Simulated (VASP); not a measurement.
# A vacancy on the Si site in a supercell of SiC (Moissanite 3C), part 9 of 17

Wanted: what a vacancy on the Si site costs in SiC (Moissanite 3C) and how the lattice relaxes round it. The start is a cell from a database of measured crystal structures.

VASP 6.6.1, plane waves and PAW; the level of theory is named at each step.

So far. Step 11 (Orbitals for perfect supercell, share of exact exchange): The run ends at a pressure of -0.68 GPa, with forces up to 0.042 eV/Å. Step 12 (Perfect supercell, share of exact exchange, functional …): Energy at zero smearing: -567.82648 eV.

## (13) Orbitals for defect, share of exact exchange

This step: PBE, spin-polarised, with small moments to start from; plane waves and PAW (Si, C) (VASP 6.6.1).

System of this step: Moissanite 3C. The cell holds 71 atoms: 35 Si and 36 C. Its edges and angles: a = 9.292 Å, b = 9.292 Å, c = 12.389 Å, α = 60.0°, β = 60.0°, γ = 60.0°. It derives from SiC (Moissanite 3C). Nearest the centre at fractional (0.000, 0.000, 0.000): C63 at 2.06 Å, C71 at 2.06 Å, C68 at 2.08 Å, C47 at 2.08 Å, Si28 at 3.07 Å, Si24 at 3.07 Å, Si3 at 3.08 Å, Si4 at 3.08 Å. The cell carries charge −1.

This cell carries charge -1, set by NELECT and balanced by a uniform background.

The input, INCAR:

```
SYSTEM = Si35C36
PREC = Accurate
ENCUT = 400
EDIFF = 1E-05
NELM = 100
ISMEAR = 0
SIGMA = 0.05
LREAL = Auto
ALGO = Fast
GGA = PE
NELECT = 285
NBANDS = 192
ISPIN = 2
MAGMOM = 0 0 0 0 0 0 0 0 0 0 0 0 0 0 0 0 0 0 0 0 0 0 0 0 0 0 0 0 0 0 0 0 0 0 0 0 0 0 0 0 0 0 0 0 0 0 0.6 0 0 0 0 0 0 0 0 0 0 0 0 0 0 0 0.6 0 0 0 0 0.6 0 0 0.6
LORBIT = 11
LWAVE = .TRUE.
LCHARG = .FALSE.
ISYM = 0
```

The input, POSCAR:

```
Si35C36
1.0
    0.0000000000      6.5701792017      6.5701792017
    6.5701792017      0.0000000000      6.5701792017
    8.7602389356      8.7602389356      0.0000000000
Si C
35 36
Direct
    0.0005525422      0.0009235253      0.2479688240
    0.0001797771      0.0001178391      0.4998019732
    0.9997614272      0.9997488248      0.7519487489
    0.9999417537      0.3312273686      0.9998915579
    0.9998577822      0.3336013576      0.2498288217
    0.9997792455      0.3327073899      0.5008869114
    0.9996612036      0.3319278968      0.7516169046
    0.9998712092      0.6683817107      0.0001567691
    0.9997480340      0.6676922595      0.2491852195
    0.9997605402      0.6677122208      0.4992172326
    0.9992324262      0.6665057638      0.7506252572
    0.3311294154      0.0005668474      0.0003364494
    0.3335444727      0.0000090910      0.2498522660
    0.3326376236      0.9999180498      0.5007965076
    0.3327883673      0.9999658626      0.7505741412
    0.3335735556      0.3331935193      0.9999618249
    0.3333526099      0.3334867643      0.2499518402
    0.3332765590      0.3333545384      0.5001308413
    0.3330267263      0.3328057581      0.7505293791
    0.3308317218      0.6678562170      0.0005264034
    0.3331078798      0.6672384831      0.2494775564
    0.3331306832      0.6667039146      0.5001787151
    0.3328995601      0.6668737312      0.7506018322
    0.6691597112      0.0001803000      0.0003306336
    0.6673407760      0.0001735936      0.2492511137
    0.6679258537      0.9998886541      0.4989675009
    0.6670539252      0.9993594267      0.7502117602
    0.6695226692      0.3298688725      0.0002333034
    0.6671730097      0.3332614310      0.2493953862
    0.6667310501      0.3332298651      0.5000830009
    0.6671610541      0.3326439639      0.7506345647
    0.6673672399      0.6665521045      0.9995673623
    0.6669835687      0.6671361009      0.2495807316
    0.6667739649      0.6669115790      0.5000271028
    0.6671182525      0.6666919125      0.7500469279
    0.2499159963      0.2500529710      0.1876816392
    0.2498881639      0.2500442950      0.4375928832
    0.2503644022      0.2502093547      0.6871379500
    0.2502587732      0.2500977828      0.9377329059
    0.2497143369      0.5830533390      0.1878303292
    0.2502212959      0.5836361782      0.4371226987
    0.2499507612      0.5832861604      0.6877033022
    0.2501127094      0.5827131635      0.9378591437
    0.2501613782      0.9171587530      0.1874373078
    0.2501521099      0.9168354644      0.4374686165
    0.2498420014      0.9168188512      0.6876511511
    0.2748013102      0.9084026282      0.9315090117
    0.5828016834      0.2500226533      0.1877993036
    0.5836127621      0.2503211652      0.4370783864
    0.5834669174      0.2499474052      0.6875831288
    0.5830520430      0.2498806303      0.9378562972
    0.5832916728      0.5834969634      0.1874451373
    0.5833214480      0.5834242824      0.4374466718
    0.5832788480      0.5831757908      0.6877239073
    0.5835709759      0.5828470559      0.9375927907
    0.5828615205      0.9169176399      0.1877749519
    0.5815675830      0.9169975550      0.4384961242
    0.5855695803      0.9170009416      0.6855215038
    0.5836667048      0.9167579884      0.9376499275
    0.9170308328      0.2503577933      0.1874070828
    0.9168072829      0.2501572585      0.4374710129
    0.9169650070      0.2496165293      0.6877047456
    0.9097938135      0.2713539432      0.9322150855
    0.9167865408      0.5829384760      0.1877644087
    0.9168213288      0.5817216466      0.4384413127
    0.9172838056      0.5848378780      0.6857071235
    0.9173918037      0.5825370414      0.9380182674
    0.9083616384      0.9088057365      0.2055003535
    0.9178306482      0.9177110749      0.4367026223
    0.9172335796      0.9168976655      0.6863098690
    0.9095192001      0.9090045164      0.9325424912
```

The input, KPOINTS:

```
Automatic mesh
0
Gamma
1 1 1
0 0 0
```

Potentials, in the order of the species: Si and C (PBE family, release 64).

Command:

```console
$ export OMP_NUM_THREADS=5
$ mpirun -np 1 vasp_gam
```

What it wrote:

```text
[... set-up lines as in an earlier step ...]
 entering main loop
       N       E                     dE             d eps       ncg     rms          rms(c)
DAV:   1     0.143326686717E+04    0.14333E+04   -0.12716E+05   784   0.115E+03
DAV:   2    -0.424825683558E+03   -0.18581E+04   -0.17323E+04   984   0.258E+02
DAV:   3    -0.575580048181E+03   -0.15075E+03   -0.14856E+03   928   0.723E+01
DAV:   4    -0.579549223508E+03   -0.39692E+01   -0.39472E+01   912   0.129E+01
DAV:   5    -0.579668131667E+03   -0.11891E+00   -0.11869E+00   904   0.220E+00BRMIX: very serious problems
 the old and the new charge density differ
 old charge density:   284.00000 new  285.00000
    0.521E+01
RMM:   6    -0.513039666835E+03    0.66628E+02   -0.18759E+02   792   0.213E+01    0.243E+01
RMM:   7    -0.514137970777E+03   -0.10983E+01   -0.82471E+01   842   0.152E+01    0.114E+01
RMM:   8    -0.513027033150E+03    0.11109E+01   -0.75776E+00   805   0.571E+00    0.442E+00
RMM:   9    -0.513205048191E+03   -0.17802E+00   -0.13765E+00   883   0.262E+00    0.210E+00
RMM:  10    -0.513102573786E+03    0.10247E+00   -0.26840E-01   903   0.105E+00    0.722E-01
RMM:  11    -0.513106604331E+03   -0.40305E-02   -0.23330E-01   914   0.744E-01    0.427E-01
RMM:  12    -0.513106528553E+03    0.75779E-04   -0.21719E-02   891   0.323E-01    0.206E-01
RMM:  13    -0.513107790099E+03   -0.12615E-02   -0.80948E-03   899   0.163E-01    0.922E-02
RMM:  14    -0.513107613197E+03    0.17690E-03   -0.22373E-03   950   0.707E-02    0.234E-02
RMM:  15    -0.513107655889E+03   -0.42691E-04   -0.43110E-04   938   0.366E-02    0.281E-02
RMM:  16    -0.513107651877E+03    0.40115E-05   -0.47028E-05   754   0.151E-02
   1 F= -.51310765E+03 E0= -.51310765E+03  d E =-.336712E-15  mag=     3.0000
 writing wavefunctions
```

The job ended after 29 s (1 × NVIDIA H100 80GB HBM3, 81559 MiB with 1 MPI rank of AMD EPYC 7R13 (Zen 3), card shared with another run, shared host; peak memory 2.1 GiB).

Parts of OUTCAR (step 13):

```text
NELECT = 285

 E-fermi :   8.6944

 spin component 1
 k-point     1 :       0.0000    0.0000    0.0000
  band No.  band energies     occupation
    ...
    141       7.5541      1.00000
    142       8.0378      1.00000
    143       8.3845      1.00000
    144       8.4144      1.00000
    145      10.3009      0.00000
    146      10.3734      0.00000
    147      10.3752      0.00000
    148      10.4138      0.00000
    149      10.5540      0.00000
    150      10.5650      0.00000
    ...

 spin component 2
 k-point     1 :       0.0000    0.0000    0.0000
  band No.  band energies     occupation
    ...
    137       7.1191      1.00000
    138       7.1893      1.00000
    139       7.5987      1.00000
    140       7.6127      1.00000
    141       7.6153      1.00000
    142       9.0491      0.00000
    143       9.5233      0.00000
    144       9.5709      0.00000
    145      10.3172      0.00000
    146      10.3870      0.00000
    ...

  Total       10.1639232     10.0026315     11.6747840     -8.7397179      8.2964492      8.1451580
  in kB       21.5313657     21.1896837     24.7319897    -18.5143138     17.5752885     17.2547915
  external PRESSURE =      22.4843464 kB  Pullay stress =       0.0000000 kB

 POSITION                                       TOTAL-FORCE (eV/Angst)
 -----------------------------------------------------------------------------------
      2.17833      2.17590      0.00970        -0.156672     -0.123657      0.045285
      4.37916      4.37957      0.00196         0.009335      0.014969      0.046317
     13.15578     13.15586     13.13714        -0.190143     -0.147648      0.165304
     10.93551     15.32909      8.74602        -0.012118      0.192208      0.060421
      4.38038      8.75780      8.76107        -0.029094     -0.044331      0.031820
      6.57384     10.95662      8.75468        -0.072900     -0.043531      0.033301
      8.76517     13.15230      8.74878        -0.108255     -0.122856      0.147173
      4.39276      6.57071     10.96072        -0.091247      0.155903      0.009820
      6.56978      8.75145     10.95538        -0.021586      0.005651      0.053154
      8.76025     10.94187     10.95559        -0.064131     -0.032907      0.019794
     10.95472     13.14079     10.94420        -0.070525     -0.065365      0.087266
      0.00667      2.17853      2.17930        -0.089530      0.026317      0.055598
      2.18883      4.38021      2.19151        -0.051430     -0.039379      0.013655
     10.95674      6.57259      8.75513        -0.035193     -0.059793      0.020806
     13.14516      8.76169      8.75643        -0.056878      0.066389      0.045870
     10.94905     10.95154      4.38078        -0.009182     -0.041531      0.006147
      4.38071      4.37982      4.38125        -0.016774     -0.032507      0.041088
      6.57146      6.57095      4.37989        -0.026487     -0.028016      0.016156
      8.76141      8.76286      4.37464        -0.030832     -0.025041      0.028796
      4.39255      2.17824      6.56156        -0.075988      0.040948      0.107124
      6.56936      4.37406      6.57245        -0.052250     -0.034721      0.033381
      8.76205      6.57041      6.56909        -0.022185     -0.028854      0.014279
     10.95693      8.76266      6.56869        -0.033227     -0.016196      0.023530
      0.00408      4.39940      4.39768        -0.000928     -0.181503     -0.130942
[...]
-----------------------------------------------------------------------------------
    total drift:                               -0.010482     -0.008369      0.008288

  FREE ENERGIE OF THE ION-ELECTRON SYSTEM (eV)
  ---------------------------------------------------
  free  energy   TOTEN  =      -513.1076518770 eV

  energy  without entropy=     -513.1076518770  energy(sigma->0) =     -513.10765188

 magnetization (x)
# of ion       s       p       d       tot
------------------------------------------
    1       -0.002  -0.005   0.000  -0.007
    2        0.000   0.006   0.000   0.006
    3       -0.002  -0.002   0.000  -0.004
    4       -0.002  -0.003   0.000  -0.005
    5       -0.000  -0.001   0.000  -0.001
    6        0.001   0.002   0.000   0.003
    7       -0.002  -0.004   0.000  -0.006
    8       -0.002  -0.002   0.000  -0.005
    9       -0.002  -0.004   0.000  -0.006
   10        0.001   0.001   0.000   0.001
   11       -0.000  -0.001   0.000  -0.001
   12       -0.002  -0.003   0.000  -0.006
   13       -0.000  -0.001   0.000  -0.001
   14        0.001   0.002   0.000   0.003
   15       -0.002  -0.004   0.000  -0.006
   16       -0.000  -0.001   0.000  -0.001
   17       -0.000  -0.000   0.000  -0.001
   18       -0.000  -0.000   0.000  -0.000
   19       -0.000   0.000   0.000   0.000
   20       -0.002  -0.003   0.000  -0.005
   21       -0.000   0.000   0.000   0.000
   22       -0.000   0.000   0.000   0.000
   23       -0.000   0.000   0.000   0.000
[...]
--------------------------------------------------
tot          0.090   1.464   0.000   1.554

[... 6 parts as in an earlier step ...]

[... 3 further parts left out ...]
```

This step gave:

```yaml
electronic_cycles: 16
electrons: 285
free_energy_toten: -513.1077 eV
fermi_energy: 8.694 eV
moment_of_the_cell_from_the_last_line_of_the_log: 3 μB
gap_on_the_k_mesh: 0.6347 eV
least_direct_gap_on_the_k_mesh: 0.6347 eV
```

Force (size) by element, in eV/Å:

| element | atoms | mean | spread (r.m.s.) | least | largest |
| --- | --- | --- | --- | --- | --- |
| Si | 35 | 0.095 | 0.070 | 0.027 | 0.292 |
| C | 36 | 0.082 | 0.064 | 0.021 | 0.386 |

The atoms nearest the centre:

| atom | distance (Å) | force (eV/Å) |
| --- | --- | --- |
| C63 | 2.06 | 0.080, -0.071, 0.088 |
| C71 | 2.06 | -0.037, -0.037, -0.073 |
| C68 | 2.08 | 0.240, 0.254, -0.165 |
| C47 | 2.08 | -0.041, -0.006, 0.049 |
| Si28 | 3.07 | 0.144, -0.170, -0.017 |
| Si24 | 3.07 | -0.001, -0.182, -0.131 |
| Si3 | 3.08 | -0.190, -0.148, 0.165 |
| Si4 | 3.08 | -0.012, 0.192, 0.060 |
| Si1 | 3.08 | -0.157, -0.124, 0.045 |
| Si20 | 3.08 | -0.076, 0.041, 0.107 |
| Si7 | 3.08 | -0.108, -0.123, 0.147 |
| Si8 | 3.08 | -0.091, 0.156, 0.010 |
| Si12 | 3.08 | -0.090, 0.026, 0.056 |
| Si9 | 3.09 | -0.022, 0.006, 0.053 |

Energy at zero smearing: -513.10765 eV.

The run ends at a pressure of 2.25 GPa, with forces up to 0.39 eV/Å.

## Correction: a supercell's Γ point misses the host's band edge

The input and log of the main run discussed here aren't shown above.

The perfect supercell at PBE is run at the Γ point alone, like the defect. That samples only those points of the crystal's zone that fold onto Γ. The conduction minimum of cubic SiC lies at X, which doesn't, so the supercell's lowest empty level lies far above the true band edge. VASP doesn't warn of that.

Below, "first run" is the single point of SiC at PBE with ALGO = Normal, whose input and log are not printed here. The reruns take the primitive cell of the same crystal, on even meshes, which hold X. Changes from the first run's INCAR to the rerun's:

```diff
-LREAL = Auto
+LREAL = .FALSE.
-NBANDS = 194
+NBANDS = 8
```

The rerun's KPOINTS:

```
Automatic mesh
0
Gamma
8 8 8
0 0 0
```

Started by `mpirun -np 4 vasp_std`, the last run ends with:

```text
DAV:   9    -0.150644832410E+02   -0.27622E-03   -0.82353E-04  6424   0.240E-01    0.105E-01
DAV:  10    -0.150645948829E+02   -0.11164E-03   -0.21184E-04  5360   0.114E-01    0.219E-02
DAV:  11    -0.150645955235E+02   -0.64061E-06   -0.41430E-05  2320   0.400E-02
   1 F= -.15064596E+02 E0= -.15064596E+02  d E =-.189098E-15
```

The runs side by side:

| run | atoms | k mesh | gap (eV) | wall time |
| --- | --- | --- | --- | --- |
| first run | 72 | 1×1×1 | 2.55 | 15 s on a GPU |
| the same again | 72 | 1×1×1 | 2.55 | 24 s on 4 ranks |
| test | 2 | 6×6×6 | 1.37 | 2.7 s on 4 ranks |
| rerun | 2 | 8×8×8 | 1.37 | 5.4 s on 4 ranks |

The last two rows agree within 0.01 eV, so the tabulated values have converged to about that. The first run was on 1 × NVIDIA H100 80GB HBM3 (shared with other runs) with 1 MPI rank × 5 threads of AMD EPYC 7R13 (Zen 3), shared host. The later ones used another build of VASP 6.6.1, on AMD EPYC (Zen 4) in virtual machines on shared hosts.

The host's gap at this level is 1.37 eV, not 2.55 eV. So the mesh's error in the gap is 1.2 eV. Gaps above at Γ alone, and distances from the lowest empty level, don't refer to the true conduction band.

Both supercells were also run again at this level on a 2×2×1 mesh, which holds X. No denser mesh was tried for the defect. Its levels are counted from the perfect cell's valence top, with no alignment or charge correction:

| runs | k mesh | perfect cell's gap (eV) | defect cell's highest filled level (eV) | its lowest empty level (eV) | E(defect) - E(perfect) (eV) | moment (μB) | wall times, perfect and defect |
| --- | --- | --- | --- | --- | --- | --- | --- |
| first | 1×1×1 | 2.55 | 0.39 | 1.02 | 20.03 | 3.00 | 15 s on a GPU and 24 s on a GPU |
| again, moment free | 2×2×1 | 1.36 | no gap | no gap | 21.01 | 1.50 | 60 s on 4 ranks and 4 min on 4 ranks |
| again, NUPDOWN = 3 | 2×2×1 | 1.36 | 0.40 | 0.60 | 21.08 | 3.00 | 60 s on 4 ranks and 2.3 min on 4 ranks |

The isolated vacancy has a moment of 3 μB and a gap. With the moment free, this mesh doesn't give that state, so that row doesn't describe the isolated defect. The levels of an isolated defect wouldn't depend on the k point. That they move so far shows that this cell is too small for the vacancy, so none of these rows is a converged value for it.

[end of part 9 of 17]

[Lines on the potential files, build, host, timing and source positions are cut from VASP's logs without a mark.]

[Logs are printed without paths, hosts, clocks, repeated set-up lines and the standing remarks that a program may print on its own settings, such as how far it seeks lower states.]

[Hosts, paths, dates, database ids (printed as entryN), source tags and the programs' standing remarks are cut or masked in the printed files.]

[In band tables of VASP the shares of atoms and orbitals are scaled to a sum of 1 inside the atoms' spheres.]

[Runs that stopped without an error message from VASP are left out.]
